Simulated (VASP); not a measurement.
# GaAs (gw) (Imm2) in VASP: G0W0 quasiparticle levels with PBEsol

Aim: the G0W0 quasiparticle levels of GaAs (gw) with PBEsol.

Everything below comes from runs of VASP 6.6.1. Logs are shortened: lines on timing, memory, paths and dates and some standing lists are left out, and cuts for length are marked.

### Step 1. The cell of the first run

The structure is orthorhombic, space group Imm2 (No. 44). The conventional cell has a = 3.962 Å, b = 4.003 Å, c = 5.684 Å, α = 90.00°, β = 90.00°, γ = 90.00°. Ga (site symmetry mm2) has 4 As at 2.44 to 2.45 Å within 3.2 Å. Within 3.2 Å of As (site symmetry mm2) lie 4 Ga at 2.44 to 2.45 Å.

### Step 2. G0W0 quasiparticle levels, PBEsol

File POSCAR:

```
GaAs
1.0
   -0.0144416955      2.8158585216      2.8421481567
    2.8158585216     -0.0144416955      2.8421481567
    2.8014168261      2.8014168261      0.0000000000
Ga As
1 1
Direct
   -0.0007236732     -0.0007236732      0.0007236732
    0.2507236732      0.2507236732      0.2492763268
```

File INCAR.step1:

```
PREC = Accurate ; ENCUT = 500
EDIFF = 1E-8 ; ISMEAR = 0
SIGMA = 0.01 ; LREAL = F
LASPH = T ; NELM = 100
ALGO = Normal ; LWAVE = T
LCHARG = F ; GGA = PS
```

File INCAR.step2:

```
PREC = Accurate ; ENCUT = 500
EDIFF = 1E-8 ; ISMEAR = 0
SIGMA = 0.01 ; LREAL = F
LASPH = T ; NELM = 1
ALGO = Exact ; LWAVE = T
LCHARG = F ; GGA = PS
NBANDS = 111 ; LOPTICS = T
ISTART = 1
```

File INCAR.step3:

```
PREC = Accurate ; ENCUT = 500
EDIFF = 1E-8 ; ISMEAR = 0
SIGMA = 0.01 ; LREAL = F
LASPH = T ; ALGO = EVGW0
LWAVE = F ; LCHARG = F
GGA = PS ; NELMGW = 1
NBANDS = 111 ; ENCUTGW = 100.0
NOMEGA = 48 ; PRECFOCK = Fast
ISTART = 1 ; NBANDSGW = 17
```

File KPOINTS:

```
Automatic mesh
0
Gamma
  4 4 4
```

Potentials or basis: VASP PAW PBE potentials, release 64 (Ga_d_GW, As_GW).

Run with:

```
$ cat potpaw_PBE.64/Ga_d_GW/POTCAR potpaw_PBE.64/As_GW/POTCAR > POTCAR
$ cp INCAR.step1 INCAR
$ mpirun -np 1 vasp_std > vasp.out
$ cp INCAR.step2 INCAR
$ mpirun -np 1 vasp_std > vasp.out
$ cp INCAR.step3 INCAR
$ mpirun -np 1 vasp_std > vasp.out
```

OUTCAR:

```text
PREC = Accurate
   ENCUT = 500
   EDIFF = 1E-8
   ISMEAR = 0
   LREAL = F
   LASPH = T
   GGA = PS
   NELMGW = 1
   ENCUTGW = 100.0
   PRECFOCK = Fast
   ISTART = 1

 ion  position               nearest neighbor table
   1  0.999  0.999  0.001-   2 2.44   2 2.44   2 2.45   2 2.45
   2  0.251  0.251  0.249-   1 2.44   1 2.44   1 2.45   1 2.45

  LATTYP: Found a body centered orthorhombic cell.
 ALAT       =     3.9618016693
 B/A-ratio  =     1.0103102797
 C/A-ratio  =     1.4347755864

  Lattice vectors:

 A1 = (   0.0144416955,  -2.8158585216,  -2.8421481567)
 A2 = (  -0.0144416955,   2.8158585216,  -2.8421481567)
 A3 = (   2.8158585216,  -0.0144416955,   2.8421481567)

Analysis of symmetry for initial positions (statically):
=====================================================================
 Subroutine PRICEL returns:
 Original cell was already a primitive cell.

 Routine SETGRP: Setting up the symmetry group for a
 body centered orthorhombic supercell.

 Subroutine GETGRP returns: Found  4 space group operations
 (whereof  4 operations were pure point group operations)
 out of a pool of  8 trial point group operations.

The static configuration has the point symmetry C_2v.

Analysis of symmetry for dynamics (positions and initial velocities):
=====================================================================
 Subroutine PRICEL returns:
 Original cell was already a primitive cell.

 Routine SETGRP: Setting up the symmetry group for a
 body centered orthorhombic supercell.

 Subroutine GETGRP returns: Found  4 space group operations
 (whereof  4 operations were pure point group operations)
 out of a pool of  8 trial point group operations.

The dynamic configuration has the point symmetry C_2v.

 Subroutine INISYM returns: Found  4 space group operations
 (whereof  4 operations are pure point group operations),
 and found     1 'primitive' translations

----------------------------------------------------------------------------------------

                                     Primitive cell

  volume of cell :      45.0699

  direct lattice vectors                    reciprocal lattice vectors
    -0.014441696  2.815858522  2.842148157    -0.176659705  0.176659705  0.175923271
     2.815858522 -0.014441696  2.842148157     0.176659705 -0.176659705  0.175923271
     2.801416826  2.801416826  0.000000000     0.178481115  0.178481115 -0.175923271

  length of vectors
     4.000884142  4.000884142  3.961801669     0.305558995  0.305558995  0.307668676

  position of ions in fractional coordinates (direct lattice)
     0.999276327  0.999276327  0.000723673
     0.250723673  0.250723673  0.249276327

  ion indices of the primitive-cell ions
   primitive index   ion index
                 1           1
                 2           2

----------------------------------------------------------------------------------------

 KPOINTS: Automatic mesh

Automatic generation of k-mesh.
 Grid dimensions read from file:
 generate k-points for:    4    4    4

 Generating k-lattice:

  Cartesian coordinates                     Fractional coordinates (reciprocal lattice)
    -0.044164926  0.044164926  0.043980818     0.250000000  0.000000000  0.000000000
     0.044164926 -0.044164926  0.043980818     0.000000000  0.250000000  0.000000000
     0.044620279  0.044620279 -0.043980818     0.000000000  0.000000000  0.250000000

  Length of vectors
     0.076389749  0.076389749  0.076917169

  Shift w.r.t. Gamma in fractional coordinates (k-lattice)
     0.000000000  0.000000000  0.000000000

 Subroutine IBZKPT returns following result:
 ===========================================

 Found     18 irreducible k-points:

 Following reciprocal coordinates:
            Coordinates               Weight
  0.000000  0.000000  0.000000      1.000000
  0.250000  0.000000  0.000000      4.000000
  0.500000  0.000000  0.000000      2.000000
  0.250000  0.250000  0.000000      2.000000
  0.500000  0.250000  0.000000      4.000000
 -0.250000  0.250000  0.000000      2.000000
[... 10 lines left out ...]
  0.250000  0.250000  0.500000      2.000000
 -0.250000  0.250000  0.500000      2.000000
   k-points           NKPTS =     18   k-points in BZ     NKDIM =     64   number of bands    NBANDS=    111
   number of dos      NEDOS =    301   number of ions     NIONS =      2
   total plane-waves  NPLWV =  27000
   dimension x,y,z NGX =    30 NGY =   30 NGZ =   30
   dimension x,y,z NGXF=    60 NGYF=   60 NGZF=   60
   ions per type =               1   1
   NGX,Y,Z   is equivalent  to a cutoff of  12.47, 12.47, 12.59 a.u.
   NGXF,Y,Z  is equivalent  to a cutoff of  24.93, 24.93, 25.18 a.u.
 SYSTEM =  unknown system
   PREC   = accura    normal or accurate (medium, high low for compatibility)
   ISTART =      1    job   : 0-new  1-cont  2-samecut
   ICHARG =      0    charge: 1-file 2-atom 10-const
   ISPIN  =      1    spin polarized calculation?
   LNONCOLLINEAR =      F non collinear calculations
   LSORBIT =      F    spin-orbit coupling
   LASPH  =      T    aspherical Exc in radial PAW
   ENCUT  =  500.0 eV  36.75 Ry    6.06 a.u.   7.29  7.29  7.22*2*pi/ulx,y,z
   NELM   =     60;   NELMIN=  2; NELMDL=  0     # of ELM steps
   EDIFF  = 0.1E-07   stopping-criterion for ELM
   LREAL  =      F    real-space projection
   EDIFFG = 0.1E-06   stopping-criterion for IOM
   NSW    =      0    number of steps for IOM
   IBRION =     -1    ionic relax: 0-MD 1-quasi-New 2-CG
   NFREE  =      0    steps in history (QN), initial steepest desc. (CG)
   ISIF   =      0    stress and relaxation
   ISYM   =      3    0-nonsym 1-usesym 2-fastsym
   POTIM  = 0.5000    time-step for ionic-motion
   TEBEG  =    0.0;   TEEND  =   0.0 temperature during run
   PSTRESS=    0.0 pullay stress
   NELECT =      18.0000    total number of electrons
   NUPDOWN=      -1.0000    fix difference up-down
   EMIN   =  10.00;   EMAX   =-10.00  energy-range for DOS
   EFERMI =   0.00;   METHOD = LEGACY
   ISMEAR =     0;   SIGMA  =   0.01  broadening in eV -4-tet -1-fermi 0-gaus
   EFERMI_NEDOS =   21; number of points for ismear=-14 and -15
   IALGO  =     38    algorithm
   IMIX   =      4    mixing-type and parameters
     AMIX     =   0.40;   BMIX     =  1.00
     AMIX_MAG =   1.60;   BMIX_MAG =  1.00
  volume/ion in A,a.u.               =      22.53       152.07
  Fermi-wavevector in a.u.,A,eV,Ry     =   1.205600  2.278254 19.775689  1.453472
  Thomas-Fermi vector in A             =   2.341292
   LORBIT       =      0    0 simple, 1 ext, 2 COOP (PROOUT), +10 PAW based schemes
   GGA     = PS    functional components
   LHFCALC =     T    Hartree Fock is set to
   PRECFOCK=fast      Normal, Fast or Accurate (Low or Medium for compatibility)
   ENCUT4O =  -1.0   cutoff for four orbital integrals eV
   NKREDX  =     1    reduce k-point grid by
   NKREDY  =     1    reduce k-point grid by
   NKREDZ  =     1    reduce k-point grid by
   AEXX    =    1.0000 exact exchange contribution
   HFSCREEN=    0.0000 screening length (either q_TF or 0.3 A-1)
   HFSCREENC=   0.0000 screening length for correlation (either q_TF or 0.3 A-1)
   ENCUTFOCK=  -1.0 apply spherical cutoff to Coloumb kernel
   IVDW    =     0    specifies the selected vdW correction
   LEPSILON=     F    determine dielectric tensor
   LRPA    =     F    only Hartree local field effects (RPA)
   LRPAFORCE           =     F    calculate RPA forces
   ENCUTGW             = 100.0    cutoff for response function in eV
   ENCUTGWSOFT         =  80.0    soft cutoff for Coulomb kernel in GW response function in eV
   ENCUTLF             =  -1.0    cutoff for local field effects
   NELMGW              =     1    number of iterations in solving QP/BSE equation
   NELMHF              =     1    number of iterations in the inner HF iteration
   NKREDLFX            =     1    NKREDLFY  =   1   NKREDLFZ  =   1
 non-spin polarized calculation
 Gauss-broadening in eV      SIGMA  =   0.01
  energy-cutoff  :      500.00
  volume of cell :       45.07
 maximum number of plane-waves:      1162
 NGX is ok and might be reduce to    30
  NGX = 16; NGY = 16; NGZ = 16
   NGX = 15   NGY = 15   NGZ = 15
 maximum number of plane-waves:       113
 NGX is ok and might be reduce to    14

 QP shifts <psi_nk| G(iteration)W_0 |psi_nk>: iteration 1
 for sc-GW calculations column KS-energies equals QP-energies in previous step
 and V_xc(KS)=  KS-energies - (<T + V_ion + V_H > + <T+V_H+V_ion>^1  + <V_x>^1)

 k-point   1 :       0.0000    0.0000    0.0000
  band No.  KS-energies  QP-energies   sigma(KS)   V_xc(KS)     V^pw_x(r,r')   Z            occupation Imag(sigma)

      1     -11.0517     -13.6440     -25.5074     -21.6741     -35.0079       0.6762       2.0000       0.2872
      2     -11.0493     -13.6420     -25.5100     -21.6762     -35.0119       0.6763       2.0000       0.2878
      3     -11.0493     -13.6420     -25.5100     -21.6762     -35.0119       0.6763       2.0000       0.2878
      4     -10.9712     -13.5896     -25.6395     -21.7766     -35.1209       0.6778       2.0000       0.2563
      5     -10.9712     -13.5896     -25.6395     -21.7766     -35.1209       0.6778       2.0000       0.2563
      6      -8.9829      -9.2546     -11.6723     -11.2470     -18.0897       0.6388       2.0000       0.9892
[... 9 lines left out ...]
     16      13.9493      13.9947      -9.8934      -9.9539      -4.4984       0.7505       0.0000      -0.3227
     17      15.0284      14.9857      -8.0047      -7.9480      -2.2332       0.7542       0.0000      -0.4751

 k-point   2 :       0.2500    0.0000    0.0000
  band No.  KS-energies  QP-energies   sigma(KS)   V_xc(KS)     V^pw_x(r,r')   Z            occupation Imag(sigma)

      1     -11.0924     -13.6249     -25.2002     -21.4477     -34.6630       0.6749       2.0000       0.3034
      2     -11.0389     -13.6343     -25.5340     -21.6976     -35.0379       0.6765       2.0000       0.2862
      3     -11.0389     -13.6343     -25.5340     -21.6976     -35.0379       0.6765       2.0000       0.2862
      4     -10.9707     -13.5886     -25.6384     -21.7773     -35.1230       0.6780       2.0000       0.2563
      5     -10.9707     -13.5886     -25.6384     -21.7773     -35.1230       0.6780       2.0000       0.2563
      6      -8.2899      -8.6093     -12.1006     -11.6175     -18.3162       0.6612       2.0000       0.9416
[... 9 lines left out ...]
     16      12.8024      12.8165      -9.2125      -9.2312      -3.9631       0.7570       0.0000      -0.2883
     17      15.4963      15.6564      -8.7673      -8.9798      -2.8611       0.7530       0.0000      -0.5045

 k-point   3 :       0.5000    0.0000    0.0000
  band No.  KS-energies  QP-energies   sigma(KS)   V_xc(KS)     V^pw_x(r,r')   Z            occupation Imag(sigma)

      1     -11.1286     -13.6210     -25.0068     -21.3065     -34.4472       0.6736       2.0000       0.3133
      2     -11.0307     -13.6275     -25.5468     -21.7088     -35.0492       0.6766       2.0000       0.2843
      3     -11.0307     -13.6275     -25.5468     -21.7088     -35.0492       0.6766       2.0000       0.2843
      4     -10.9672     -13.5881     -25.6482     -21.7891     -35.1401       0.6791       2.0000       0.2578
      5     -10.9672     -13.5881     -25.6482     -21.7891     -35.1401       0.6791       2.0000       0.2578
      6      -7.2117      -7.5495     -12.7282     -12.2269     -18.5990       0.6739       2.0000       0.8254
[... 9 lines left out ...]
     16      15.6018      15.7557      -9.5429      -9.7493      -3.5313       0.7456       0.0000      -0.5289
     17      16.1635      16.5672     -10.0454     -10.5902      -3.7523       0.7409       0.0000      -0.6433

 k-point   4 :       0.2500    0.2500    0.0000
  band No.  KS-energies  QP-energies   sigma(KS)   V_xc(KS)     V^pw_x(r,r')   Z            occupation Imag(sigma)

      1     -11.1146     -13.6332     -25.1415     -21.4066     -34.6012       0.6744       2.0000       0.3065
      2     -11.0251     -13.6305     -25.5698     -21.7261     -35.0777       0.6778       2.0000       0.2845
      3     -11.0251     -13.6305     -25.5698     -21.7261     -35.0777       0.6778       2.0000       0.2845
      4     -10.9817     -13.5860     -25.5941     -21.7407     -35.0710       0.6758       2.0000       0.2578
      5     -10.9655     -13.5876     -25.6514     -21.7905     -35.1404       0.6792       2.0000       0.2561
      6      -8.0554      -8.3741     -12.1527     -11.6743     -18.2878       0.6663       2.0000       0.9255
[... 247 lines left out ...]
      2     -11.0004     -13.6191     -25.6309     -21.7791     -35.1453       0.6799       2.0000       0.2813
      3     -11.0004     -13.6191     -25.6309     -21.7791     -35.1453       0.6799       2.0000       0.2813
      4     -10.9981     -13.5933     -25.5429     -21.7013     -35.0163       0.6755       2.0000       0.2618
      5     -10.9575     -13.5811     -25.6586     -21.8032     -35.1556       0.6805       2.0000       0.2557
      6      -6.4267      -6.7236     -12.8769     -12.4454     -18.4812       0.6880       2.0000       0.7552
[... 9 lines left out ...]
     16      17.0198      17.0705      -9.9215      -9.9893      -4.0358       0.7475       0.0000      -0.5727
     17      17.0353      17.0775      -9.8084      -9.8650      -3.8511       0.7452       0.0000      -0.5658

 k-point  17 :       0.2500    0.2500    0.5000
  band No.  KS-energies  QP-energies   sigma(KS)   V_xc(KS)     V^pw_x(r,r')   Z            occupation Imag(sigma)

      1     -11.1277     -13.6190     -25.0277     -21.3305     -34.4779       0.6738       2.0000       0.3146
      2     -11.0276     -13.6277     -25.5573     -21.7144     -35.0578       0.6766       2.0000       0.2813
      3     -11.0235     -13.6293     -25.5735     -21.7286     -35.0828       0.6777       2.0000       0.2846
      4     -10.9744     -13.5855     -25.6258     -21.7694     -35.1104       0.6771       2.0000       0.2564
      5     -10.9690     -13.5846     -25.6308     -21.7760     -35.1187       0.6785       2.0000       0.2570
      6      -7.2977      -7.6263     -12.5452     -12.0577     -18.4406       0.6741       2.0000       0.8417
[... 9 lines left out ...]
     16      16.3542      16.5194      -9.0049      -9.2254      -3.0001       0.7492       0.0000      -0.5581
     17      16.9957      17.0794      -8.4898      -8.6013      -2.6421       0.7499       0.0000      -0.5397

 k-point  18 :      -0.2500    0.2500    0.5000
  band No.  KS-energies  QP-energies   sigma(KS)   V_xc(KS)     V^pw_x(r,r')   Z            occupation Imag(sigma)

      1     -11.1483     -13.6227     -24.9712     -21.2901     -34.4202       0.6722       2.0000       0.3178
      2     -11.0189     -13.6307     -25.5868     -21.7385     -35.0931       0.6787       2.0000       0.2802
      3     -11.0055     -13.6128     -25.5954     -21.7509     -35.1033       0.6782       2.0000       0.2796
      4     -10.9833     -13.5918     -25.6141     -21.7583     -35.0988       0.6765       2.0000       0.2590
      5     -10.9656     -13.5799     -25.6345     -21.7805     -35.1250       0.6783       2.0000       0.2562
      6      -6.3685      -6.6698     -12.9991     -12.5612     -18.6100       0.6882       2.0000       0.7432
[... 9 lines left out ...]
     16      17.0785      17.2447      -9.4915      -9.7137      -3.3916       0.7483       0.0000      -0.6460
     17      17.5441      17.7445      -9.8955     -10.1654      -3.5761       0.7426       0.0000      -0.6552
```

It took 8.6 min on 1 thread of Intel Xeon 8259CL, shared host; peak memory 0.67 GiB.

What came out:

- Band gap on the k mesh, mean-field level: 0.39 eV, direct
- Quasiparticle gap: 1.33 eV
- Least direct quasiparticle gap: 1.33 eV

Caveat: the k points lie up to 0.48 Å⁻¹ apart; screening cutoff and mesh are small and nothing is extrapolated, so the quasiparticle values aren't converged. A k mesh can miss the band edges.

Checking the settings:

There is a warning in the output of the VASP run above:

```
Automatic setting of frequency mesh for GW failed. Frequency mesh
properly not suitable for determining QP energies. Consider
increasing number of kpoints.
```

The frequency grid, with NOMEGA = 48 and OMEGAMAX left to VASP, is too coarse for a Kohn–Sham gap of 0.39 eV. The warning speaks of k-points, but it appears when OMEGAMAX/NOMEGA is more than about half the Kohn–Sham gap, and a denser frequency grid ends it on the same k mesh.

So the calculation was run again with these lines in the INCAR, and nothing else changed:

```
NOMEGA = 176
OMEGAMAX = 30
```

The warning no longer appears. A third run, with NOMEGA = 272, tests whether that is enough.

|  | first run | second run | third run |
| --- | --- | --- | --- |
| quasiparticle gap (eV) | 1.33 | 1.31 | 1.30 |

Here the coarse grid did little harm: the three gaps lie within 0.03 eV. That could only be known by checking. The k mesh, the bands and the response cutoff are unchanged, so this says nothing about their convergence.

All runs used VASP 6.6.1, the later ones in a build with local bug fixes that don't change this comparison. The second took 9.2 min on one core of an Intel Xeon Platinum 8375C, on a shared host.
